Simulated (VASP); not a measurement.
# YMgC4N4 (P-43m) in VASP: further runs, part 2 of 2

VASP 6.6.1.

**4. Single point, PBE**

This run uses another cell than the first one, of 27.34 Å³/atom, 1.153 times its volume.

Input file INCAR:

```
SYSTEM = YMgC4N4
ALGO = Normal
EDIFF = 1E-6
ENCUT = 520
GGA = PE
ISIF = 2
ISMEAR = 0
LASPH = .TRUE.
LCHARG = .FALSE.
LREAL = .FALSE.
LWAVE = .FALSE.
NBANDS = 36
NELM = 100
PREC = Accurate
SIGMA = 0.1
```

Input file KPOINTS:

```
k-points
0
G
  6 6 6
  0 0 0
```

Input file POSCAR:

```
YMgC4N4
1.0
    6.4902540550      0.0000000000      0.0000000000
    0.0000000000      6.4902540550      0.0000000000
    0.0000000000      0.0000000000      6.4902540550
Y Mg C N
1 1 4 4
Direct
    0.5000000000      0.5000000000      0.5000000000
    0.0000000000      0.0000000000      0.0000000000
    0.1933891552      0.1933891552      0.1933891552
    0.1933891552      0.8066108448      0.8066108448
    0.8066108448      0.1933891552      0.8066108448
    0.8066108448      0.8066108448      0.1933891552
    0.2981771849      0.2981771849      0.2981771849
    0.2981771849      0.7018228151      0.7018228151
    0.7018228151      0.2981771849      0.7018228151
    0.7018228151      0.7018228151      0.2981771849
```

Potentials or basis: VASP PAW PBE potentials, release 64 (Y_sv, Mg, C, N).

On the command line:

```
cat potpaw_PBE.64/Y_sv/POTCAR potpaw_PBE.64/Mg/POTCAR potpaw_PBE.64/C/POTCAR potpaw_PBE.64/N/POTCAR > POTCAR
mpirun -np 1 vasp_std > vasp.out
```

OUTCAR:

```text
SYSTEM = YMgC4N4
   EDIFF = 1E-6
   ENCUT = 520
   GGA = PE
   ISIF = 2
   ISMEAR = 0
   LASPH = .TRUE.
   LREAL = .FALSE.
   NELM = 100
   PREC = Accurate

 ion  position               nearest neighbor table
   1  0.500  0.500  0.500-   7 2.27   8 2.27   9 2.27  10 2.27
   2  0.000  0.000  0.000-   3 2.17   4 2.17   5 2.17   6 2.17
   3  0.193  0.193  0.193-   7 1.18   2 2.17
   4  0.193  0.807  0.807-   8 1.18   2 2.17
   5  0.807  0.193  0.807-   9 1.18   2 2.17
   6  0.807  0.807  0.193-  10 1.18   2 2.17
   7  0.298  0.298  0.298-   3 1.18   1 2.27
   8  0.298  0.702  0.702-   4 1.18   1 2.27
   9  0.702  0.298  0.702-   5 1.18   1 2.27
  10  0.702  0.702  0.298-   6 1.18   1 2.27
[... 990 lines left out ...]
  external PRESSURE =       2.2959373 kB  Pullay stress =       0.0000000 kB

 VOLUME and BASIS-vectors are now :
 -----------------------------------------------------------------------------
  energy-cutoff  :      520.00
  volume of cell :      273.39
      direct lattice vectors                 reciprocal lattice vectors
     6.490254055  0.000000000  0.000000000     0.154077173  0.000000000  0.000000000
     0.000000000  6.490254055  0.000000000     0.000000000  0.154077173  0.000000000
     0.000000000  0.000000000  6.490254055     0.000000000  0.000000000  0.154077173

 POSITION                                       TOTAL-FORCE (eV/Angst)
 -----------------------------------------------------------------------------------
      3.24513      3.24513      3.24513         0.000000     -0.000000     -0.000000
      0.00000      0.00000      0.00000         0.000000     -0.000000     -0.000000
      1.25514      1.25514      1.25514        -0.208866     -0.208866     -0.208866
      1.25514      5.23511      5.23511        -0.208866      0.208866      0.208866
      5.23511      1.25514      5.23511         0.208866     -0.208866      0.208866
      5.23511      5.23511      1.25514         0.208866      0.208866     -0.208866
      1.93525      1.93525      1.93525         0.211352      0.211352      0.211352
      1.93525      4.55501      4.55501         0.211352     -0.211352     -0.211352
      4.55501      1.93525      4.55501        -0.211352      0.211352     -0.211352
      4.55501      4.55501      1.93525        -0.211352     -0.211352      0.211352
 -----------------------------------------------------------------------------------
    total drift:                                0.000000      0.000000      0.000000

  FREE ENERGIE OF THE ION-ELECTRON SYSTEM (eV)
  ---------------------------------------------------
  free  energy   TOTEN  =       -78.5072488515 eV

  energy  without entropy=      -78.4454700610  energy(sigma->0) =      -78.47635946
```

OSZICAR:

```text
N       E                     dE             d eps       ncg     rms          rms(c)
DAV:   1     0.313969994474E+03    0.31397E+03   -0.21005E+04  1440   0.112E+03
DAV:   2    -0.474326250002E+02   -0.36140E+03   -0.34755E+03  1948   0.269E+02
DAV:   3    -0.879602913543E+02   -0.40528E+02   -0.40156E+02  2180   0.885E+01
DAV:   4    -0.894195390008E+02   -0.14592E+01   -0.14525E+01  2088   0.157E+01
DAV:   5    -0.894709318756E+02   -0.51393E-01   -0.51332E-01  2124   0.225E+00    0.302E+01
DAV:   6    -0.793367756344E+02    0.10134E+02   -0.27105E+01  1728   0.266E+01    0.232E+01
DAV:   7    -0.785442614052E+02    0.79251E+00   -0.40094E+00  2160   0.918E+00    0.146E+01
DAV:   8    -0.784929952664E+02    0.51266E-01   -0.82325E-01  1812   0.429E+00    0.266E+00
DAV:   9    -0.785031877794E+02   -0.10193E-01   -0.66853E-02  1952   0.119E+00    0.525E-01
DAV:  10    -0.785052675152E+02   -0.20797E-02   -0.90484E-03  1928   0.586E-01    0.256E-01
DAV:  11    -0.785068994468E+02   -0.16319E-02   -0.26881E-03  1752   0.280E-01    0.959E-02
DAV:  12    -0.785071404969E+02   -0.24105E-03   -0.30526E-04  1888   0.904E-02    0.420E-02
DAV:  13    -0.785072448793E+02   -0.10438E-03   -0.22685E-04  1744   0.756E-02    0.506E-02
DAV:  14    -0.785072433095E+02    0.15698E-05   -0.22491E-05  2136   0.190E-02    0.339E-02
DAV:  15    -0.785072475247E+02   -0.42153E-05   -0.19456E-06  1240   0.842E-03    0.234E-02
DAV:  16    -0.785072488829E+02   -0.13581E-05   -0.18535E-05  1864   0.209E-02    0.144E-02
DAV:  17    -0.785072488515E+02    0.31334E-07   -0.15812E-06  1328   0.657E-03
   1 F= -.78507249E+02 E0= -.78476359E+02  d E =-.617788E-01
```

It took 3 min on 1 thread of Intel Xeon 6975P-C (Granite Rapids), shared host; peak memory 0.45 GiB.

Results:

| Item | Value |
| --- | --- |
| Free energy | -78.5072 eV |
| Pressure | 0.2 GPa |
| Largest force | 0.366 eV/Å |

Forces on the atoms (eV/Å):
```
Y    0.000  0.000  0.000
Mg   0.000  0.000  0.000
C   -0.209 -0.209 -0.209
C   -0.209  0.209  0.209
C    0.209 -0.209  0.209
C    0.209  0.209 -0.209
N    0.211  0.211  0.211
N    0.211 -0.211 -0.211
N   -0.211  0.211 -0.211
N   -0.211 -0.211  0.211
```

**5. Single point, PBE**

Input file INCAR:

```
SYSTEM = YMgC4N4
  PREC = Accurate
  ENCUT = 600
  EDIFF = 1E-6
  ISMEAR = 0
  SIGMA = 0.1
  LREAL = .False.
  LASPH = .True.
  NELM = 120
  ALGO = Normal
  ISIF = 2
  LWAVE = .False.
  LCHARG = .False.
  GGA = PE
  NBANDS = 40
  GGA_COMPAT = .False.
```

Input file KPOINTS:

```
regular mesh
0
Gamma
  4 4 4
  0 0 0
```

Input file POSCAR:

```
YMgC4N4
1.0
    6.1891948900      0.0000000000      0.0000000000
    0.0000000000      6.1891948900      0.0000000000
    0.0000000000      0.0000000000      6.1891948900
Y Mg C N
1 1 4 4
Direct
    0.5000000000      0.5000000000      0.5000000000
    0.0000000000      0.0000000000      0.0000000000
    0.1847014900      0.1847014900      0.1847014900
    0.1847014900      0.8152985100      0.8152985100
    0.8152985100      0.1847014900      0.8152985100
    0.8152985100      0.8152985100      0.1847014900
    0.2938432800      0.2938432800      0.2938432800
    0.2938432800      0.7061567200      0.7061567200
    0.7061567200      0.2938432800      0.7061567200
    0.7061567200      0.7061567200      0.2938432800
```

Potentials or basis: VASP PAW PBE potentials, release 64 (Y_sv, Mg_sv, C, N).

On the command line:

```
cat potpaw_PBE.64/Y_sv/POTCAR potpaw_PBE.64/Mg_sv/POTCAR potpaw_PBE.64/C/POTCAR potpaw_PBE.64/N/POTCAR > POTCAR
mpirun -np 1 vasp_std > vasp.out
```

Run time: 91 s. Hardware: 1 thread of Intel Xeon Platinum 8488C (Sapphire Rapids), shared host; peak memory 0.43 GiB.

The run converged. Its results:

| Item | Value |
| --- | --- |
| Free energy | -77.6667 eV |
| Pressure | 6.6 GPa |
| Largest force | 0.796 eV/Å |

Forces on the atoms (eV/Å):
```
Y    0.000  0.000  0.000
Mg   0.000  0.000  0.000
C    0.459  0.459  0.459
C    0.459 -0.459 -0.459
C   -0.459  0.459 -0.459
C   -0.459 -0.459  0.459
N    0.423  0.423  0.423
N    0.423 -0.423 -0.423
N   -0.423  0.423 -0.423
N   -0.423 -0.423  0.423
```

Levels at points of the mesh, in eV from the Fermi level:
```
           k point  band 24  band 25  band 26  band 27  band 28  band 29  band 30  band 31  band 32  band 33
(0.00, 0.00, 0.00)    -6.05    -6.05    -5.54    -5.54    -5.54     0.01     0.01     0.10     0.10     0.10
(0.50, 0.00, 0.00)    -6.08    -6.08    -5.72    -5.64    -5.64    -0.10     0.60     0.60     0.63     0.63
(0.50, 0.50, 0.00)    -6.15    -6.06    -5.79    -5.64    -5.64    -0.06     0.58     0.65     1.15     1.15
(0.50, 0.50, 0.50)    -5.95    -5.95    -5.62    -5.62    -5.62     0.02     0.02     0.72     0.72     0.72
```

Caveat: the cutoff is under 1.25 times the usual one of these potentials, so pressure, stress and relaxed cells hold a basis-set (Pulay) error.

**6. Overview**

| potentials or basis | cell | k mesh | cutoff (eV) | second run | gap on the mesh (eV) | pressure (GPa) | largest force (eV/Å) |
| --- | --- | --- | --- | --- | --- | --- | --- |
| VASP PAW PBE potentials, release 64 (Y_sv, Mg, C, N) | a = 6.189 Å, 10 atoms | 4 × 4 × 4 | 520 | - | none | 6.7 | 0.77 |
| VASP PAW PBE potentials, release 64 (Y_sv, Mg, C, N) | a = 6.487 Å, 10 atoms | 4 × 4 × 4 | 520 | - | none | 0.3 | 0.37 |
| VASP PAW PBE potentials, release 64 (Y_sv, Mg, C, N) | a = 6.490 Å, 10 atoms | 6 × 6 × 6 | 520 | - | none | 0.2 | 0.37 |
| VASP PAW PBE potentials, release 64 (Y_sv, Mg_sv, C, N) | a = 6.189 Å, 10 atoms | 4 × 4 × 4 | 600 | valence_matched | none | 6.6 | 0.80 |

Alike in all rows: task single point; level PBE; no spin polarisation; smearing gaussian 0.1 eV.

Caveats: the cutoff is under 1.25 times the usual one of these potentials, so pressure, stress and relaxed cells hold a basis-set (Pulay) error (some runs).

Total energies depend on the potentials used, so only differences within one code and one set of settings carry meaning.

Follow-up:

There is a fault in the input of one of the VASP runs behind these results (YMgC4N4, PBE, 4×4×4 mesh, Y_sv Mg_sv). ENCUT = 600 eV leaves little margin over the default cutoff (ENMAX) of the Mg_sv potential. An incomplete basis shows most in the stress, where it acts as a false pressure (Pulay stress), and so also in a relaxed cell. The usual choice for stresses is about 1.3 times the largest ENMAX.

The run was repeated with this line in the INCAR, and nothing else changed:

```
ENCUT = 650
```

|  | first run | second run |
| --- | --- | --- |
| pressure (GPa) | 6.60 | 6.54 |
| largest force on an atom (eV/Å) | 0.796 | 0.798 |

Here the values hardly move, which could only be known by checking.

Both runs used VASP 6.6.1, the later one in a build with local bug fixes that don't change this comparison. The second took 109 s on one core of an Intel Xeon 6975P-C, on a shared host.
